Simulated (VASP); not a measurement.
# PrBOs4 (P4/mmm) in VASP: a series of runs

The runs below take PrBOs4 through relaxation of cell and atoms, single point, with PBE.

Everything below comes from runs of VASP 6.6.1. Logs are shortened: lines on timing, memory, paths and dates and some standing lists are left out, and cuts for length are marked.

### 1 The cell of the first run

The structure is tetragonal, space group P4/mmm (No. 123). The conventional cell has a = 3.711 Å, b = 3.711 Å, c = 7.787 Å, α = 90.00°, β = 90.00°, γ = 90.00°. Within 4.2 Å of Pr (site symmetry 4/mmm) lie 8 Os at 3.20 Å and 4 Pr at 3.71 Å. B (site symmetry 4/mmm) has 8 Os at 2.26 Å within 3.0 Å. Os (site symmetry 2mm) has 2 B at 2.26 Å and 5 Os at 2.58 to 2.62 Å within 3.0 Å.

The cell was generated, and may not be a known phase.

### 2 Relaxation of cell and atoms, PBE

File INCAR:

```
SYSTEM = PrBOs4
ALGO = Normal
EDIFF = 1E-7
EDIFFG = -0.04
ENCUT = 600
GGA = PE
GGA_COMPAT = .FALSE.
IBRION = 2
ISIF = 3
ISMEAR = 0
LASPH = .TRUE.
LCHARG = .FALSE.
LMAXMIX = 6
LREAL = .FALSE.
LWAVE = .FALSE.
NELM = 200
NELMIN = 4
NSW = 90
PREC = Accurate
SIGMA = 0.1
```

File KPOINTS:

```
k-points
0
G
  6 6 2
  0 0 0
```

File POSCAR:

```
PrBOs4
1.0
    3.7105734158      0.0000000000      0.0000000000
    0.0000000000      3.7105734158      0.0000000000
    0.0000000000      0.0000000000      7.7870243071
Pr B Os
1 1 4
Direct
    0.5000000000      0.5000000000      0.5000000000
    0.0000000000      0.0000000000      0.0000000000
    0.5000000000      0.0000000000      0.8344049246
    0.0000000000      0.5000000000      0.1655950754
    0.5000000000      0.0000000000      0.1655950754
    0.0000000000      0.5000000000      0.8344049246
```

Potentials or basis: VASP PAW PBE potentials, release 64 (Pr_3, B, Os), 4f in core.

Launch:

```
$ cat potpaw_PBE.64/Pr_3/POTCAR potpaw_PBE.64/B/POTCAR potpaw_PBE.64/Os/POTCAR > POTCAR
$ mpirun -np 1 vasp_std > vasp.out
```

OUTCAR:

```text
SYSTEM = PrBOs4
   EDIFF = 1E-7
   EDIFFG = -0.04
   ENCUT = 600
   GGA = PE
   IBRION = 2
   ISIF = 3
   ISMEAR = 0
   LASPH = .TRUE.
   LREAL = .FALSE.
   NELM = 200
   NELMIN = 4
   NSW = 90
   PREC = Accurate

 ion  position               nearest neighbor table
   1  0.500  0.500  0.500-   3 3.20   4 3.20   5 3.20   6 3.20   3 3.20   5 3.20   4 3.20   6 3.20

   2  0.000  0.000  0.000-   3 2.26   4 2.26   5 2.26   6 2.26   4 2.26   6 2.26   3 2.26   5 2.26

   3  0.500  0.000  0.834-   2 2.26   2 2.26   5 2.58   6 2.62   6 2.62   6 2.62   6 2.62   1 3.20
                             1 3.20
   4  0.000  0.500  0.166-   2 2.26   2 2.26   6 2.58   5 2.62   5 2.62   5 2.62   5 2.62   1 3.20
                             1 3.20
   5  0.500  0.000  0.166-   2 2.26   2 2.26   3 2.58   4 2.62   4 2.62   4 2.62   4 2.62   1 3.20
                             1 3.20
   6  0.000  0.500  0.834-   2 2.26   2 2.26   4 2.58   3 2.62   3 2.62   3 2.62   3 2.62   1 3.20
                             1 3.20

  LATTYP: Found a simple tetragonal cell.
 ALAT       =     3.7105734158
 C/A-ratio  =     2.0986040254

  Lattice vectors:

 A1 = (   3.7105734158,   0.0000000000,   0.0000000000)
 A2 = (   0.0000000000,   3.7105734158,   0.0000000000)
 A3 = (   0.0000000000,   0.0000000000,   7.7870243071)

Analysis of symmetry for initial positions (statically):
=====================================================================
 Subroutine PRICEL returns:
 Original cell was already a primitive cell.

 Routine SETGRP: Setting up the symmetry group for a
 simple tetragonal supercell.

 Subroutine GETGRP returns: Found 16 space group operations
 (whereof 16 operations were pure point group operations)
 out of a pool of 16 trial point group operations.

The static configuration has the point symmetry D_4h.

Analysis of symmetry for dynamics (positions and initial velocities):
=====================================================================
 Subroutine PRICEL returns:
 Original cell was already a primitive cell.

 Routine SETGRP: Setting up the symmetry group for a
 simple tetragonal supercell.

 Subroutine GETGRP returns: Found 16 space group operations
 (whereof 16 operations were pure point group operations)
 out of a pool of 16 trial point group operations.

The dynamic configuration has the point symmetry D_4h.

 Subroutine INISYM returns: Found 16 space group operations
 (whereof 16 operations are pure point group operations),
 and found     1 'primitive' translations

----------------------------------------------------------------------------------------

                                     Primitive cell

  volume of cell :     107.2145

  direct lattice vectors                    reciprocal lattice vectors
     3.710573416  0.000000000  0.000000000     0.269500125  0.000000000  0.000000000
     0.000000000  3.710573416  0.000000000     0.000000000  0.269500125  0.000000000
     0.000000000  0.000000000  7.787024307     0.000000000  0.000000000  0.128418759

  length of vectors
     3.710573416  3.710573416  7.787024307     0.269500125  0.269500125  0.128418759

  position of ions in fractional coordinates (direct lattice)
     0.500000000  0.500000000  0.500000000
     0.000000000  0.000000000  0.000000000
     0.500000000  0.000000000  0.834404925
     0.000000000  0.500000000  0.165595075
     0.500000000  0.000000000  0.165595075
     0.000000000  0.500000000  0.834404925

  ion indices of the primitive-cell ions
   primitive index   ion index
                 1           1
                 2           2
                 3           3
                 4           4
                 5           5
                 6           6

----------------------------------------------------------------------------------------

 KPOINTS: k-points

Automatic generation of k-mesh.
 Grid dimensions read from file:
 generate k-points for:    6    6    2

 Generating k-lattice:

  Cartesian coordinates                     Fractional coordinates (reciprocal lattice)
     0.044916688  0.000000000  0.000000000     0.166666667  0.000000000  0.000000000
     0.000000000  0.044916688  0.000000000     0.000000000  0.166666667  0.000000000
     0.000000000  0.000000000  0.064209380     0.000000000  0.000000000  0.500000000

  Length of vectors
     0.044916688  0.044916688  0.064209380

  Shift w.r.t. Gamma in fractional coordinates (k-lattice)
     0.000000000  0.000000000  0.000000000

 Subroutine IBZKPT returns following result:
 ===========================================

 Found     20 irreducible k-points:

 Following reciprocal coordinates:
            Coordinates               Weight
  0.000000  0.000000  0.000000      1.000000
  0.166667  0.000000  0.000000      4.000000
  0.333333  0.000000  0.000000      4.000000
  0.500000  0.000000  0.000000      2.000000
  0.166667  0.166667  0.000000      4.000000
  0.333333  0.166667  0.000000      8.000000
[... 12 lines left out ...]
  0.500000  0.333333  0.500000      4.000000
  0.500000  0.500000  0.500000      1.000000
   k-points           NKPTS =     20   k-points in BZ     NKDIM =     20   number of bands    NBANDS=     27
   number of dos      NEDOS =    301   number of ions     NIONS =      6
   total plane-waves  NPLWV =  57600
   dimension x,y,z NGX =    30 NGY =   30 NGZ =   64
   dimension x,y,z NGXF=    60 NGYF=   60 NGZF=  128
   ions per type =               1   1   4
   NGX,Y,Z   is equivalent  to a cutoff of  13.44, 13.44, 13.66 a.u.
   NGXF,Y,Z  is equivalent  to a cutoff of  26.88, 26.88, 27.33 a.u.
 SYSTEM =  PrBOs4
   PREC   = accura    normal or accurate (medium, high low for compatibility)
   ISTART =      0    job   : 0-new  1-cont  2-samecut
   ICHARG =      2    charge: 1-file 2-atom 10-const
   ISPIN  =      1    spin polarized calculation?
   LNONCOLLINEAR =      F non collinear calculations
   LSORBIT =      F    spin-orbit coupling
   LASPH  =      T    aspherical Exc in radial PAW
   ENCUT  =  600.0 eV  44.10 Ry    6.64 a.u.   7.41  7.41 15.55*2*pi/ulx,y,z
   NELM   =    200;   NELMIN=  4; NELMDL= -5     # of ELM steps
   EDIFF  = 0.1E-06   stopping-criterion for ELM
   LREAL  =      F    real-space projection
   EDIFFG = -.4E-01   stopping-criterion for IOM
   NSW    =     90    number of steps for IOM
   IBRION =      2    ionic relax: 0-MD 1-quasi-New 2-CG
   NFREE  =      1    steps in history (QN), initial steepest desc. (CG)
   ISIF   =      3    stress and relaxation
   ISYM   =      2    0-nonsym 1-usesym 2-fastsym
   POTIM  = 0.5000    time-step for ionic-motion
   TEBEG  =    0.0;   TEEND  =   0.0 temperature during run
   PSTRESS=    0.0 pullay stress
   NELECT =      46.0000    total number of electrons
   NUPDOWN=      -1.0000    fix difference up-down
   EMIN   =  10.00;   EMAX   =-10.00  energy-range for DOS
   EFERMI =   0.00;   METHOD = LEGACY
   ISMEAR =     0;   SIGMA  =   0.10  broadening in eV -4-tet -1-fermi 0-gaus
   EFERMI_NEDOS =   21; number of points for ismear=-14 and -15
   IALGO  =     38    algorithm
   IMIX   =      4    mixing-type and parameters
     AMIX     =   0.40;   BMIX     =  1.00
     AMIX_MAG =   1.60;   BMIX_MAG =  1.00
  volume/ion in A,a.u.               =      17.87       120.59
  Fermi-wavevector in a.u.,A,eV,Ry     =   1.234742  2.333324 20.743279  1.524588
  Thomas-Fermi vector in A             =   2.369420
   LORBIT       =      0    0 simple, 1 ext, 2 COOP (PROOUT), +10 PAW based schemes
   GGA     = PE    functional components
   LHFCALC =     F    Hartree Fock is set to
   AEXX    =    0.0000 exact exchange contribution
   IVDW    =     0    specifies the selected vdW correction
   LEPSILON=     F    determine dielectric tensor
   LRPA    =     F    only Hartree local field effects (RPA)
 conjugate gradient relaxation of ions
 non-spin polarized calculation
 Gauss-broadening in eV      SIGMA  =   0.10
  energy-cutoff  :      600.00
  volume of cell :      107.21
 maximum number of plane-waves:      3624
 NGX is ok and might be reduce to    30
   NGX = 15   NGY = 15   NGZ = 31

--------------------------------------- Ionic step        1  -------------------------------------------

 number of electron      46.0000003 magnetization

 Free energy of the ion-electron system (eV)
  ---------------------------------------------------
  ext. energy  EPLUGINS =         0.00000000
  ---------------------------------------------------
  free energy    TOTEN  =       -53.05064901 eV

  energy without entropy =      -53.01527957  energy(sigma->0) =      -53.03296429

------------------------ aborting loop because EDIFF is reached ----------------------------------------

  FORCE on cell =-STRESS in cart. coord.  units (eV):
  Direction    XX          YY          ZZ          XY          YZ          ZX
  --------------------------------------------------------------------------------------
  -------------------------------------------------------------------------------------
  Total        1.6561472      1.6561472     -1.8904172      0.0000000      0.0000000     -0.0000000
  in kB       24.7489015     24.7489015    -28.2497527      0.0000000      0.0000000     -0.0000000
  external PRESSURE =       7.0826834 kB  Pullay stress =       0.0000000 kB
[... 145 lines left out ...]
  energy  without entropy=      -53.0296796419  energy(sigma->0) =      -53.04861498

--------------------------------------- Ionic step        5  -------------------------------------------

 number of electron      46.0000002 magnetization

 Free energy of the ion-electron system (eV)
  ---------------------------------------------------
  ext. energy  EPLUGINS =         0.00000000
  ---------------------------------------------------
  free energy    TOTEN  =       -53.08893921 eV

  energy without entropy =      -53.05083245  energy(sigma->0) =      -53.06988583

 E-fermi :   5.9136     XC(G=0): -11.7983

 val. band max:        5.8945938900   @ k =   0.5000   0.3333   0.5000
 cond. band min:       5.9231128598   @ k =   0.3333   0.3333   0.5000
 fundamental gap:      0.0285189698
 Fermi energy:         5.9135936825

 k-point     1 :       0.0000    0.0000    0.0000
  band No.  band energies     occupation
      1     -29.9307      2.00000
      2     -11.9368      2.00000
      3     -11.7698      2.00000
      4     -11.7698      2.00000
      5      -5.0386      2.00000
      6      -1.9007      2.00000
[... 622 lines left out ...]
  FREE ENERGIE OF THE ION-ELECTRON SYSTEM (eV)
  ---------------------------------------------------
  free  energy   TOTEN  =       -53.0889392085 eV

  energy  without entropy=      -53.0508324521  energy(sigma->0) =      -53.06988583

 reached required accuracy - stopping structural energy minimisation
```

It took 4.9 min on 1 thread of Intel Xeon Platinum 8488C (Sapphire Rapids), shared host; peak memory 0.29 GiB.

What came out:

```yaml
Free_energy: -53.0889 eV
Relaxed_volume: 17.94 Å³/atom
Relaxed_cell: a = 3.754 Å, b = 3.754 Å, c = 7.637 Å, α = 90.00°, β = 90.00°, γ = 90.00°
Space_group_after_relaxing_to_0.1_Å: P4/mmm (No. 123)
Energy_gained_by_relaxing: 6.4 meV/atom
Ionic_steps: 5
Pressure_after_relaxing: 0.0 GPa
Largest_force_after_relaxing: 0.036 eV/Å
```

Forces in eV/Å, atoms in the order of the input:
```
Pr   0.000  0.000  0.000
B    0.000  0.000  0.000
Os   0.000  0.000  0.036
Os   0.000  0.000 -0.036
Os   0.000  0.000 -0.036
Os   0.000  0.000  0.036
```

Stress tensor (GPa, compression positive):
```
-0.07  0.00  0.00
 0.00 -0.07  0.00
 0.00  0.00  0.10
```

Step by step:
```tsv
step	energy change (eV)	largest force (eV/Å)	pressure (GPa)	volume (Å³)
1	0.0000	0.0746	0.71	107.21
2	-0.0329	0.1686	-1.66	108.42
3	-0.0331	0.1639	-1.47	108.31
4	-0.0169	0.2866	3.08	106.26
5	-0.0383	0.0356	-0.01	107.62
```

Final structure:
```
CELL_PARAMETERS angstrom
3.75404 0.00000 0.00000
0.00000 3.75404 0.00000
0.00000 0.00000 7.63667
ATOMIC_POSITIONS crystal
Pr 0.50000 0.50000 0.50000
B 0.00000 0.00000 0.00000
Os 0.50000 0.00000 0.83521
Os 0.00000 0.50000 0.16479
Os 0.50000 0.00000 0.16479
Os 0.00000 0.50000 0.83521
```

Levels at points of the mesh, in eV from the Fermi level:
```tsv
k point	band 21	band 22	band 23	band 24	band 25	band 26
(0.00, 0.00, 0.00)	0.58	0.99	0.99	1.31	1.48	1.67
(0.50, 0.00, 0.00)	-0.98	-0.89	-0.69	-0.58	-0.47	-0.36
(0.50, 0.50, 0.00)	-1.03	-0.64	-0.59	-0.59	-0.15	1.36
(0.00, 0.00, 0.50)	-0.33	1.14	1.14	1.40	1.65	1.79
(0.50, 0.00, 0.50)	-1.76	-1.09	-0.99	-0.61	-0.38	-0.35
(0.50, 0.50, 0.50)	-0.64	-0.11	0.42	0.52	0.52	0.76
```

Caveat: the k points lie up to 0.41 Å⁻¹ apart in the final cell; the highest band isn't always empty, so the run may have too few bands; spin-orbit coupling is left out, which moves the levels of the heavy elements; the 4f electrons are frozen in the core, so they carry no moment and show no levels. Spin polarisation is off, so any magnetic state and its effect on volume and gap are missing.

### 3 Single point, PBE

This run uses another cell than the first one, of 19.37 Å³/atom.

File INCAR:

```
PREC = Accurate
ENCUT = 520
EDIFF = 1E-6
ISMEAR = 0
SIGMA = 0.1
LREAL = F
LASPH = T
NELM = 80
ALGO = Fast
ISIF = 2
LWAVE = F
LCHARG = T
GGA = PE
LELF = T
LVHAR = T
NBANDS = 33
```

File KPOINTS:

```
Automatic mesh
0
Gamma
  4 4 4
```

File POSCAR:

```
PrBOs4
1.0
    4.3343079600      0.0000000000      0.0000000000
    0.0000000000      4.3343079600      0.0000000000
    0.0000000000      0.0000000000      6.1852756700
Pr B Os
1 1 4
Direct
    0.5000000000      0.5000000000      0.5000000000
    0.0000000000      0.0000000000      0.0000000000
    0.5000000000      0.0000000000      0.7628759100
    0.0000000000      0.5000000000      0.2371240900
    0.5000000000      0.0000000000      0.2371240900
    0.0000000000      0.5000000000      0.7628759100
```

Potentials or basis: VASP PAW PBE potentials, release 64 (Pr, B, Os).

Launch:

```
$ cat potpaw_PBE.64/Pr/POTCAR potpaw_PBE.64/B/POTCAR potpaw_PBE.64/Os/POTCAR > POTCAR
$ mpirun -np 1 vasp_std > vasp.out
```

It took 7.7 min on 1 thread of AMD EPYC 7R13, shared host; peak memory 0.24 GiB.

Results (log left out):

- Free energy: -49.0312 eV
- Pressure: -26.0 GPa
- Largest force: 2.032 eV/Å
- Band gap on the k mesh: zero (bands 24 and 25 overlap by 1.10 eV)

Forces in eV/Å, atoms in the order of the input:
```
Pr   0.000  0.000  0.000
B    0.000  0.000  0.000
Os   0.000  0.000  2.032
Os   0.000  0.000 -2.032
Os   0.000  0.000 -2.032
Os   0.000  0.000  2.032
```

Stress tensor (GPa, compression positive):
```
-25.49   0.00   0.00
  0.00 -25.49   0.00
  0.00   0.00 -27.10
```

Levels at points of the mesh, in eV from the Fermi level:
```tsv
k point	band 20	band 21	band 22	band 23	band 24	band 25	band 26	band 27
(0.00, 0.00, 0.00)	-0.23	0.20	0.32	0.32	0.54	0.66	0.66	0.95
(0.50, 0.00, 0.00)	-0.86	-0.68	-0.66	-0.59	-0.30	-0.14	0.02	0.55
(0.50, 0.50, 0.00)	-0.89	-0.66	-0.61	-0.42	0.46	0.77	0.79	0.79
(0.00, 0.00, 0.50)	-1.04	-0.21	-0.08	-0.08	0.54	0.55	0.71	0.71
(0.50, 0.00, 0.50)	-1.36	-1.33	-1.23	-1.10	-0.72	-0.56	-0.16	-0.02
(0.50, 0.50, 0.50)	-1.34	-1.06	-0.78	-0.26	-0.26	-0.22	0.27	0.87
```

Caveat: the k points lie up to 0.36 Å⁻¹ apart, too coarse for converged energies and pressures of a metal; spin-orbit coupling is left out, which moves the levels of the heavy elements; semilocal functionals describe open f shells poorly, which spoils levels, moments and volumes; forces of over 1 eV/Å act on the atoms, so gaps and moduli don't describe the material at rest.

Refining the calculation:

There is a warning in the output of one of the VASP runs behind these results (PrBOs4, PBE, 6×6×2 mesh):

```
Your highest band is occupied at some k-points! Unless you are
performing a calculation for an insulator or semiconductor, without
unoccupied bands, you have included TOO FEW BANDS!! Please increase
the parameter NBANDS in file INCAR to ensure that the highest band
is unoccupied at all k-points. It is always recommended to include
a few unoccupied bands to accelerate the convergence of
molecular-dynamics runs (even for insulators or semiconductors),
since the presence of unoccupied bands improves wavefunction
prediction and helps to suppress 'band-crossings'.
```

With 27 bands the highest one wasn't always empty. A run without an empty band can't tell whether further states should be occupied, and if they should, its results are off.

The run was repeated with this line in the INCAR, and nothing else changed:

```
NBANDS = 38
```

The warning no longer appears.

|  | first run | second run |
| --- | --- | --- |
| energy per atom, σ → 0 (eV) | -8.8450 | -8.8450 |
| relaxed volume per atom (Å³) | 17.94 | 17.94 |
| relaxed length of the first cell vector (Å) | 3.754 | 3.754 |
| relaxed length of the third cell vector (Å) | 7.637 | 7.637 |

Here the values hardly move, which could only be known by checking.

Both runs used VASP 6.6.1, the later one in a build with local bug fixes. The second took 5.3 min on one core of an Intel Xeon Platinum 8259CL, on a shared host.
